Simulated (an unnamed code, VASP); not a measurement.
# GeSe2: VASP beside the unnamed code, part 2 of 2

One calculation is typed for both programs; each brings its own data sets. How far apart do they land? The cell is taken from a series of runs on this material, whose earlier steps may have relaxed, scaled, displaced or heated it; both programs get it as it stands.

VASP 6.6.1 and the unnamed code.

So far: The starting structure; the unnamed code: zone-centre phonons, PBE.

## Step 3: VASP: zone-centre phonons, PBE

Level of this step: PBE; plane waves and PAW (Ge_d, Se) (VASP).

The same cell, functional, mesh and smearing now go to VASP, with its own data sets.

Lines of VASP's logs that name or quote its potential files are left out.

Input file INCAR:

```
SYSTEM = GeSe2
PREC = Accurate
ENCUT = 500
EDIFF = 1E-08
NELM = 120
ISMEAR = 1
SIGMA = 0.2
LREAL = .FALSE.
ALGO = Normal
GGA = PE
NBANDS = 19
LORBIT = 11
LWAVE = .FALSE.
LCHARG = .FALSE.
ISIF = 2
LDIPOL = .TRUE.
IDIPOL = 3
DIPOL = 0.5 0.5 0.328
LVHAR = .TRUE.
IBRION = 8
LASPH = .TRUE.
GGA_COMPAT = .FALSE.
NELMDL = -8
KPAR = 2
```

Input file POSCAR:

```
GeSe2
1.0
    3.5694742282      0.0000000000      0.0000000000
   -1.7847371141      3.0912553598      0.0000000000
    0.0000000000      0.0000000000     30.4600000000
Ge Se
1 2
Direct
    0.3333333333      0.6666666667      0.3282994091
    0.6666666667      0.3333333333      0.3834291269
    0.6666666667      0.3333333333      0.2731696912
```

Input file KPOINTS:

```
Automatic mesh
0
Gamma
15 15 1
0 0 0
```

The projector-augmented-wave data sets are Ge_d and Se (PBE family, release 64).

Command:

```console
$ mpirun -np 2 vasp_std
```

Numbers of over 12 decimals in the logs are rounded to 6 here.

Log:

```text
[banner, memory and clock lines left out]
running    2 mpi-ranks, on    1 nodes
 distrk:  each k-point on    1 cores,    2 groups
 distr:  one band on    1 cores,    1 groups

 POSCAR found type information on POSCAR GeSe
 POSCAR found :  2 types and       3 ions
 LDA part: xc-table for (Slater+PW92), standard interpolation
 POSCAR, INCAR and KPOINTS ok, starting setup
 FFT: planning ... GRIDC
 FFT: planning ... GRID_SOFT
 FFT: planning ... GRID
 WAVECAR not read
 entering main loop
       N       E                     dE             d eps       ncg     rms          rms(c)
DAV:   1     0.179974424011E+03    0.17997E+03   -0.10796E+04  1162   0.117E+03
DAV:   2     0.133456360029E+02   -0.16663E+03   -0.16247E+03  1395   0.231E+02
DAV:   3    -0.103443618898E+02   -0.23690E+02   -0.23535E+02  1377   0.104E+02
DAV:   4    -0.111463733397E+02   -0.80201E+00   -0.80066E+00  1375   0.245E+01
DAV:   5    -0.111778850515E+02   -0.31512E-01   -0.31510E-01  1570   0.451E+00
DAV:   6    -0.111781772981E+02   -0.29225E-03   -0.29224E-03  1466   0.388E-01
DAV:   7    -0.111781946280E+02   -0.17330E-04   -0.17330E-04  1605   0.876E-02
DAV:   8    -0.111781949345E+02   -0.30642E-06   -0.30635E-06  1488   0.101E-02    0.420E+00
DAV:   9    -0.110389567065E+02    0.13924E+00   -0.32245E-01  1498   0.588E+00    0.261E+00
DAV:  10    -0.110211893725E+02    0.17767E-01   -0.11894E-01  1092   0.177E+00    0.317E-01
DAV:  11    -0.110211540846E+02    0.35288E-04   -0.93259E-03  1191   0.808E-01    0.185E-01
DAV:  12    -0.110211824551E+02   -0.28370E-04   -0.71778E-04  1219   0.175E-01    0.714E-02
DAV:  13    -0.110212341560E+02   -0.51701E-04   -0.24943E-04  1306   0.103E-01    0.257E-02
DAV:  14    -0.110212770870E+02   -0.42931E-04   -0.50877E-05  1105   0.512E-02    0.111E-02
[...]
DAV:  21    -0.110213998063E+02   -0.14190E-05   -0.11266E-08  1160   0.836E-04    0.266E-04
DAV:  22    -0.110214012325E+02   -0.14262E-05   -0.17468E-08  1035   0.457E-04    0.111E-04
DAV:  23    -0.110214017004E+02   -0.46790E-06   -0.10471E-08  1083   0.455E-04    0.136E-04
DAV:  24    -0.110214020029E+02   -0.30251E-06   -0.95224E-11  1056   0.190E-04    0.361E-05
DAV:  25    -0.110214021611E+02   -0.15818E-06    0.64297E-10   986   0.160E-04    0.613E-05
DAV:  26    -0.110214022370E+02   -0.75961E-07    0.13560E-09  1034   0.110E-04    0.174E-05
DAV:  27    -0.110214022540E+02   -0.16943E-07    0.17694E-09   909   0.611E-05    0.935E-06
DAV:  28    -0.110214022566E+02   -0.26412E-08    0.18609E-09   763   0.400E-05
   1 F= -.11021402E+02 E0= -.11023794E+02  d E =0.717643E-02
 Linear response reoptimize wavefunctions to high precision
DAV:   1    -0.110214022587E+02   -0.20514E-08    0.18538E-09   934   0.270E-05
DAV:   2    -0.110214022586E+02    0.23647E-10    0.18679E-09   693   0.164E-05
DAV:   3    -0.110214022586E+02    0.41837E-10    0.18611E-09   648   0.123E-05
 Linear response DOF=           4
 Linear response progress:
  Degree of freedom:   1/  4
       N       E                     dE             d eps       ncg     rms          rms(c)
RMM:   1    -0.183569811522E+00   -0.18357E+00    0.65428E+00  4867   0.535E+01
RMM:   2    -0.189489679507E+00   -0.59199E-02   -0.10210E-02  7981   0.739E-01    0.522E-02
RMM:   3    -0.189416771457E+00    0.72908E-04   -0.61601E-04  8409   0.219E-01    0.321E-02
RMM:   4    -0.189144088986E+00    0.27268E-03   -0.71714E-05  8536   0.920E-02    0.329E-03
RMM:   5    -0.189148193017E+00   -0.41040E-05   -0.85904E-06  9132   0.350E-02    0.176E-03
RMM:   6    -0.189159423289E+00   -0.11230E-04   -0.10680E-06  9289   0.138E-02    0.549E-04
RMM:   7    -0.189163130807E+00   -0.37075E-05   -0.12741E-07  9372   0.513E-03    0.233E-04
RMM:   8    -0.189163654888E+00   -0.52408E-06    0.12971E-07  9322   0.230E-03    0.392E-05
RMM:   9    -0.189164007000E+00   -0.35211E-06   -0.86456E-08  9621   0.938E-04    0.263E-05
RMM:  10    -0.189164126860E+00   -0.11986E-06   -0.13923E-09  9511   0.451E-04    0.547E-06
RMM:  11    -0.189164196503E+00   -0.69643E-07   -0.31086E-08  9830   0.215E-04    0.482E-06
RMM:  12    -0.189164261283E+00   -0.64780E-07   -0.10823E-08  9900   0.113E-04    0.142E-06
RMM:  13    -0.189164239472E+00    0.21810E-07   -0.11378E-08  9217   0.611E-05    0.247E-06
RMM:  14    -0.189164259595E+00   -0.20122E-07   -0.87028E-09  9011   0.353E-05    0.114E-06
RMM:  15    -0.189164261199E+00   -0.16044E-08   -0.57308E-09  6939   0.215E-05    0.132E-06
 first order change of Fermi-energy  -0.26171E-04
 force on displaced ion       1 direction 1 :  -3.016   0.000   0.000
 Linear response progress:
  Degree of freedom:   2/  4
       N       E                     dE             d eps       ncg     rms          rms(c)
RMM:   1    -0.223540318745E+00   -0.22354E+00    0.70606E+00  1193   0.550E+01
RMM:   2    -0.257776390825E+00   -0.34236E-01   -0.39534E-02  2082   0.124E+00    0.709E-01
RMM:   3    -0.274978532669E+00   -0.17202E-01   -0.97472E-02  2181   0.988E-01    0.105E+00
RMM:   4    -0.206791338966E+00    0.68187E-01   -0.25035E-02  2191   0.553E-01    0.147E-01
RMM:   5    -0.205847385966E+00    0.94395E-03   -0.63422E-03  2233   0.287E-01    0.537E-02
RMM:   6    -0.205882901703E+00   -0.35516E-04   -0.10516E-03  2266   0.119E-01    0.448E-02
RMM:   7    -0.205871055416E+00    0.11846E-04   -0.51439E-04  2203   0.683E-02    0.158E-02
RMM:   8    -0.205877892743E+00   -0.68373E-05   -0.10427E-04  2166   0.273E-02    0.774E-03
RMM:   9    -0.205873707934E+00    0.41848E-05   -0.31159E-05  2154   0.136E-02    0.324E-03
RMM:  10    -0.205887312005E+00   -0.13604E-04   -0.63007E-06  2036   0.895E-03    0.283E-03
RMM:  11    -0.205905395256E+00   -0.18083E-04    0.27949E-06  2189   0.485E-03    0.961E-04
RMM:  12    -0.205923694800E+00   -0.18300E-04   -0.39422E-07  2061   0.428E-03    0.919E-04
RMM:  13    -0.205922869251E+00    0.82555E-06    0.24620E-06  2229   0.206E-03    0.548E-04
RMM:  14    -0.205921725056E+00    0.11442E-05    0.84906E-07  2268   0.114E-03    0.492E-04
[...]
RMM:  18    -0.205917115212E+00    0.64212E-06   -0.50043E-08  2280   0.162E-04    0.511E-05
RMM:  19    -0.205916848708E+00    0.26650E-06   -0.27514E-08  2262   0.813E-05    0.269E-05
RMM:  20    -0.205916625053E+00    0.22366E-06    0.52955E-08  2234   0.589E-05    0.420E-06
RMM:  21    -0.205916587142E+00    0.37910E-07   -0.28436E-09  2306   0.343E-05    0.889E-06
RMM:  22    -0.205916626864E+00   -0.39722E-07    0.18629E-08  2221   0.199E-05    0.198E-06
RMM:  23    -0.205916651713E+00   -0.24848E-07   -0.36497E-09  2213   0.122E-05    0.179E-06
RMM:  24    -0.205916681038E+00   -0.29325E-07    0.84283E-09  2097   0.819E-06    0.154E-06
RMM:  25    -0.205916689180E+00   -0.81419E-08    0.92929E-09  1847   0.462E-06    0.106E-06
 first order change of Fermi-energy   0.44308E+00
 force on displaced ion       1 direction 3 :  -0.000   0.000   4.566
 Linear response progress:
  Degree of freedom:   3/  4
       N       E                     dE             d eps       ncg     rms          rms(c)
RMM:   1    -0.746934444831E-01   -0.74693E-01    0.47014E-02  9602   0.127E+00
RMM:   2    -0.745873445393E-01    0.10610E-03   -0.37943E-03  7506   0.324E-01    0.877E-02
RMM:   3    -0.748172659731E-01   -0.22992E-03   -0.15883E-04  7771   0.723E-02    0.464E-02
RMM:   4    -0.751310682213E-01   -0.31380E-03   -0.50637E-05  8499   0.422E-02    0.651E-03
RMM:   5    -0.751376789257E-01   -0.66107E-05   -0.17915E-06  8810   0.900E-03    0.201E-03
RMM:   6    -0.751360346991E-01    0.16442E-05   -0.73477E-08  8858   0.243E-03    0.898E-04
RMM:   7    -0.751412429727E-01   -0.52083E-05   -0.18752E-08  8886   0.104E-03    0.241E-04
RMM:   8    -0.751420450008E-01   -0.80203E-06   -0.14621E-08  8928   0.309E-04    0.112E-04
RMM:   9    -0.751426427965E-01   -0.59780E-06    0.11046E-09  8886   0.146E-04    0.427E-05
RMM:  10    -0.751425499768E-01    0.92820E-07    0.10945E-08  8837   0.869E-05    0.992E-06
RMM:  11    -0.751426141717E-01   -0.64195E-07   -0.14693E-08  9409   0.235E-05    0.522E-06
RMM:  12    -0.751426549527E-01   -0.40781E-07    0.54750E-09  8779   0.106E-05    0.911E-07
RMM:  13    -0.751426571707E-01   -0.22180E-08    0.37272E-09  7504   0.259E-06    0.418E-07
 first order change of Fermi-energy  -0.13196E-04
 force on displaced ion       2 direction 1 :   0.579   0.002  -0.001
 Linear response progress:
  Degree of freedom:   4/  4
       N       E                     dE             d eps       ncg     rms          rms(c)
RMM:   1    -0.142301345847E+00   -0.14230E+00   -0.24790E-02  2339   0.173E+00
RMM:   2    -0.118939520051E+00    0.23362E-01   -0.14653E-02  2055   0.584E-01    0.295E-01
RMM:   3    -0.122866513168E+00   -0.39270E-02   -0.17026E-02  2061   0.396E-01    0.405E-01
[... 5 lines left out ...]
RMM:   9    -0.112321181957E+00   -0.54728E-04   -0.15297E-06  2134   0.336E-03    0.720E-04
RMM:  10    -0.112346437663E+00   -0.25256E-04   -0.11156E-06  1978   0.232E-03    0.388E-04
RMM:  11    -0.112354837886E+00   -0.84002E-05   -0.28797E-07  2208   0.108E-03    0.195E-04
RMM:  12    -0.112357544448E+00   -0.27066E-05   -0.31314E-07  2054   0.999E-04    0.944E-05
RMM:  13    -0.112357200472E+00    0.34398E-06   -0.19007E-07  2188   0.411E-04    0.630E-05
RMM:  14    -0.112356050398E+00    0.11501E-05   -0.12997E-07  2065   0.381E-04    0.319E-05
RMM:  15    -0.112354789885E+00    0.12605E-05   -0.14781E-07  2184   0.161E-04    0.227E-05
RMM:  16    -0.112353985405E+00    0.80448E-06   -0.31617E-07  2190   0.990E-05    0.103E-05
RMM:  17    -0.112353405975E+00    0.57943E-06   -0.39459E-08  2172   0.603E-05    0.454E-06
RMM:  18    -0.112353292110E+00    0.11386E-06   -0.25527E-08  2163   0.229E-05    0.238E-06
RMM:  19    -0.112353275819E+00    0.16291E-07   -0.40335E-09  2136   0.175E-05    0.138E-06
RMM:  20    -0.112353303526E+00   -0.27707E-07   -0.87159E-09  1997   0.977E-06    0.106E-06
RMM:  21    -0.112353358803E+00   -0.55277E-07    0.11478E-08  2012   0.808E-06    0.898E-07
RMM:  22    -0.112353401789E+00   -0.42986E-07    0.28685E-09  1949   0.416E-06    0.447E-07
RMM:  23    -0.112353439417E+00   -0.37628E-07    0.16057E-09  1918   0.307E-06    0.142E-07
RMM:  24    -0.112353444510E+00   -0.50927E-08    0.38207E-09  1150   0.108E-06    0.819E-08
 first order change of Fermi-energy   0.11982E+00
 force on displaced ion       2 direction 3 :  -0.000   0.000  -8.521
 Linear response finished
```

Hardware: 2 MPI ranks of AMD EPYC 9R14 (Zen 4), shared host.

Parts of OUTCAR (step 3):

```text
ion  position               nearest neighbor table
   1  0.333  0.667  0.328-   2 2.66   2 2.66   2 2.66   3 2.66   3 2.66   3 2.66
   2  0.667  0.333  0.383-   1 2.66   1 2.66   1 2.66
   3  0.667  0.333  0.273-   1 2.66   1 2.66   1 2.66

  LATTYP: Found a hexagonal cell.
 ALAT       =     3.5694742282
 C/A-ratio  =     8.5334696520

 Subroutine GETGRP returns: Found 12 space group operations
 (whereof  6 operations were pure point group operations)

The static configuration has the point symmetry C_3v.
 The point group associated with its full space group is D_3h.

 Found     27 irreducible k-points:

   k-points           NKPTS =     27   k-points in BZ     NKDIM =     27   number of bands    NBANDS=     19

   dimension x,y,z NGX =    28 NGY =   28 NGZ =  224
   dimension x,y,z NGXF=    56 NGYF=   56 NGZF=  448

   ENCUT  =  500.0 eV  36.75 Ry    6.06 a.u.   6.51  6.51 55.54*2*pi/ulx,y,z

   NELECT =      26.0000    total number of electrons

 k-points in reciprocal lattice and weights: Automatic mesh
   0.00000000  0.00000000  0.00000000       0.004
   0.06666667  0.00000000  0.00000000       0.027
   0.13333333  0.00000000  0.00000000       0.027
   0.20000000  0.00000000  0.00000000       0.027
   0.26666667  0.00000000  0.00000000       0.027
   0.33333333  0.00000000  0.00000000       0.027
   0.40000000  0.00000000  0.00000000       0.027
   0.46666667  0.00000000  0.00000000       0.027
   0.06666667  0.06666667  0.00000000       0.027
[...]
0.33333333  0.26666667  0.00000000       0.053
   0.33333333  0.33333333  0.00000000       0.009

 dipolmoment           0.000000      0.000000     -0.000000 electrons x Angstroem

 average (electrostatic) potential at core
       1 -83.2605       2 -61.7724       3 -61.7724

  Total       -0.5530089     -0.5530089      0.0328771      0.0000000     -0.0000000      0.0000000
  in kB       -2.6361714     -2.6361714      0.1567239      0.0000000     -0.0000000      0.0000000
  external PRESSURE =      -1.7052063 kB  Pullay stress =       0.0000000 kB

  energy-cutoff  :      500.00
  volume of cell :      336.10
      direct lattice vectors                 reciprocal lattice vectors
     3.569474228  0.000000000  0.000000000     0.280153304  0.161746586  0.000000000
    -1.784737114  3.091255360  0.000000000     0.000000000  0.323493171  0.000000000
     0.000000000  0.000000000 30.460000000     0.000000000  0.000000000  0.032829941

 POSITION                                       TOTAL-FORCE (eV/Angst)
 -----------------------------------------------------------------------------------
     -0.00000      2.06084     10.00000         0.000000     -0.000000      0.000000
      1.78474      1.03042     11.67925        -0.000000      0.000000      0.014788
      1.78474      1.03042      8.32075        -0.000000      0.000000     -0.014788
 -----------------------------------------------------------------------------------
    total drift:                               -0.000002      0.000001     -0.000184

 Eigenvectors and eigenvalues of the dynamical matrix
 ----------------------------------------------------

   1 f  =    5.554082 THz    34.897328 2PiTHz  185.264242 cm-1    22.969828 meV
             X         Y         Z           dx          dy          dz
     -0.000000  2.060837 10.000000     0.000000    0.000000    0.000000
      1.784737  1.030418 11.679251    -0.000000   -0.000000    0.707107
      1.784737  1.030418  8.320749    -0.000000   -0.000000   -0.707107

   2 f  =    4.987842 THz    31.339536 2PiTHz  166.376504 cm-1    20.628048 meV
             X         Y         Z           dx          dy          dz
     -0.000000  2.060837 10.000000    -0.000000   -0.000000    0.262323
      1.784737  1.030418 11.679251     0.000000    0.000000   -0.682344
      1.784737  1.030418  8.320749     0.000000    0.000000   -0.682344

   3 f  =    3.841421 THz    24.136357 2PiTHz  128.135997 cm-1    15.886832 meV
             X         Y         Z           dx          dy          dz
     -0.000000  2.060837 10.000000    -0.000020    0.829388   -0.000000
      1.784737  1.030418 11.679251     0.000010   -0.395041   -0.000000
      1.784737  1.030418  8.320749     0.000010   -0.395041   -0.000000

   4 f  =    3.841421 THz    24.136357 2PiTHz  128.135997 cm-1    15.886832 meV
             X         Y         Z           dx          dy          dz
     -0.000000  2.060837 10.000000    -0.829388   -0.000020   -0.000000
      1.784737  1.030418 11.679251     0.395041    0.000010    0.000000
      1.784737  1.030418  8.320749     0.395041    0.000010    0.000000

   5 f/i=    0.011820 THz     0.074267 2PiTHz    0.394274 cm-1     0.048884 meV
             X         Y         Z           dx          dy          dz
     -0.000000  2.060837 10.000000    -0.475755    0.292869    0.000000
      1.784737  1.030418 11.679251    -0.499423    0.307439   -0.000000
      1.784737  1.030418  8.320749    -0.499423    0.307439   -0.000000

   6 f/i=    0.011820 THz     0.074267 2PiTHz    0.394274 cm-1     0.048884 meV
             X         Y         Z           dx          dy          dz
     -0.000000  2.060837 10.000000     0.292869    0.475755    0.000000
      1.784737  1.030418 11.679251     0.307439    0.499423    0.000000
      1.784737  1.030418  8.320749     0.307439    0.499423    0.000000

   7 f/i=    2.861493 THz    17.979289 2PiTHz   95.449121 cm-1    11.834177 meV
             X         Y         Z           dx          dy          dz
     -0.000000  2.060837 10.000000    -0.000000   -0.000000   -0.000000
      1.784737  1.030418 11.679251    -0.707107    0.000004    0.000000
      1.784737  1.030418  8.320749     0.707107   -0.000004    0.000000

   8 f/i=    2.861493 THz    17.979289 2PiTHz   95.449121 cm-1    11.834177 meV
             X         Y         Z           dx          dy          dz
     -0.000000  2.060837 10.000000    -0.000000   -0.000000    0.000000
      1.784737  1.030418 11.679251    -0.000004   -0.707107    0.000000
      1.784737  1.030418  8.320749     0.000004    0.707107    0.000000

   9 f/i=    4.282911 THz    26.910323 2PiTHz  142.862533 cm-1    17.712689 meV
             X         Y         Z           dx          dy          dz
     -0.000000  2.060837 10.000000     0.000000    0.000000   -0.964980
      1.784737  1.030418 11.679251    -0.000000   -0.000000   -0.185491
      1.784737  1.030418  8.320749     0.000000    0.000000   -0.185491

 ELASTIC MODULI CONTR FROM IONIC RELAXATION (kBar)
 Direction    XX          YY          ZZ          XY          YZ          ZX
 --------------------------------------------------------------------------------
 XX         -61.2964    -60.8402   -166.5794     -0.0000      0.0000      0.0000
 YY         -60.8402    -61.2964   -166.5794     -0.0000      0.0000      0.0000
 ZZ        -166.5794   -166.5794   -454.3882     -0.0000      0.0000      0.0000
 XY          -0.0000     -0.0000     -0.0000     -0.2281      0.0000      0.0000
 YZ           0.0000      0.0000      0.0000      0.0000      0.0000     -0.0000
 ZX           0.0000      0.0000      0.0000     -0.0000     -0.0000     -0.0000
 --------------------------------------------------------------------------------

 vacuum level on the upper side and lower side of the slab         1.967         1.967
```

Energies printed during the response cycles are not total energies of the cell.

## Step 4: Comparison

Known differences besides the potentials themselves: the unnamed code cuts the interaction across the vacuum, VASP repeats the sheet with a dipole correction (LDIPOL); the data sets hold 46 valence electrons in the unnamed code (on its PAW soft_1 files) and 26 in VASP; the cutoff is 420 eV in the unnamed code and 500 eV in VASP. Total energies have different zeros and are not compared.

Both answers:

```
                              quantity  unnamed  VASP  difference
frequency 3 of the sorted lists (cm⁻¹)     0.0  -95.4       +95.4
```

That frequency is where the two lists differ most. Here are all the zone-centre modes by rising frequency (cm⁻¹; imaginary ones negative). Three are rigid translations and should lie at zero:

```
program                                                         modes
 unnamed      -95.3, -95.3, 0.0, 0.0, 0.0, 127.1, 127.1, 173.4, 184.6
   VASP  -142.9, -95.4, -95.4, -0.4, -0.4, 128.1, 128.1, 166.4, 185.3
```

Not compared: the zone-centre modes one by one (VASP has an acoustic mode far from zero). Where the cell holds vacuum, a pressure given here is an average over it and none of the material.

## Step 5: Summary of results

* difference in frequency 3 of the sorted lists (zone-centre phonons, PBE): 95 cm⁻¹

In words: The difference in frequency 3 of the sorted lists is 95 cm⁻¹ (zone-centre phonons, PBE). The data sets hold unlike numbers of valence electrons (46 in the unnamed code and 26 in VASP), so part of the differences may come from the potentials. What causes the difference of the zone-centre phonons, PBE pair stays open here. Such differences can come from data sets, numerical settings and the points named under the comparisons, not from the functional's error against experiment.

## Going back: the dipole correction in a response run

The input of VASP's phonon run in step 3 combines linear response (IBRION = 8) with the dipole correction (LDIPOL). VASP doesn't warn of that, but in this version the combination can spoil the modes that move atoms along the normal. The modes show it: a free slab can be moved in any direction at no cost, so three of them must be zero, yet only two lie within 10 cm⁻¹ of zero.

The rerun leaves the dipole correction out. Changes to INCAR:

```diff
-LDIPOL = .TRUE.
-IDIPOL = 3
-DIPOL = 0.5 0.5 0.328
-LVHAR = .TRUE.
-KPAR = 2
+KPAR = 8
```

KPAR shares the k points among the ranks. Before and after:

| run | LDIPOL |
| --- | --- |
| first run | on |
| rerun | off |
| finite displacements | on |

The modes in cm⁻¹, with imaginary ones negative and each column sorted, so that a row need not be the same vibration throughout:

| no. | first run | rerun | finite displacements | unnamed code, unchanged |
| --- | --- | --- | --- | --- |
| 1 | -142.9 | -95.4 | -95.5 | -95.3 |
| 2 | -95.4 | -95.4 | -95.5 | -95.3 |
| 3 | -95.4 | -0.5 | -0.2 | 0.0 |
| 4 | -0.4 | -0.4 | -0.2 | 0.0 |
| 5 | -0.4 | -0.4 | -0.2 | 0.0 |
| 6 | 128.1 | 128.1 | 127.8 | 127.1 |
| 7 | 128.1 | 128.1 | 127.8 | 127.1 |
| 8 | 166.4 | 173.0 | 173.9 | 173.4 |
| 9 | 185.3 | 185.1 | 185.1 | 184.6 |

Finite displacements (IBRION = 6) are an independent check, and do work with the dipole correction. Row by row, the rerun and that check differ by at most 0.9 cm⁻¹. The first run was on 2 MPI ranks of AMD EPYC 9R14 (Zen 4), shared host. The new runs used another build of VASP 6.6.1, on 8 MPI ranks of AMD EPYC (Zen 5) in a virtual machine, shared host.

Row by row, the first run and the rerun differ most at no. 1 (-142.9 against -95.4 cm⁻¹), no. 3 (-95.4 against -0.5 cm⁻¹) and no. 8 (166.4 against 173.0 cm⁻¹). Row by row, the rerun and the unnamed code differ by at most 1.0 cm⁻¹. These values supersede the first ones. Other numbers and conclusions above still rest on the first settings, and may be off too.

[Lines on the potential files, build, host, timing and source positions are cut from VASP's logs without a mark.]

[Logs are printed without paths, hosts, clocks, repeated set-up lines and the standing remarks that a program may print on its own settings, such as how far it seeks lower states.]

[Hosts, paths, dates, database ids (printed as entryN), source tags and the programs' standing remarks are cut or masked in the printed files.]

[VASP runs that did not converge can be left out without a line of their own.]
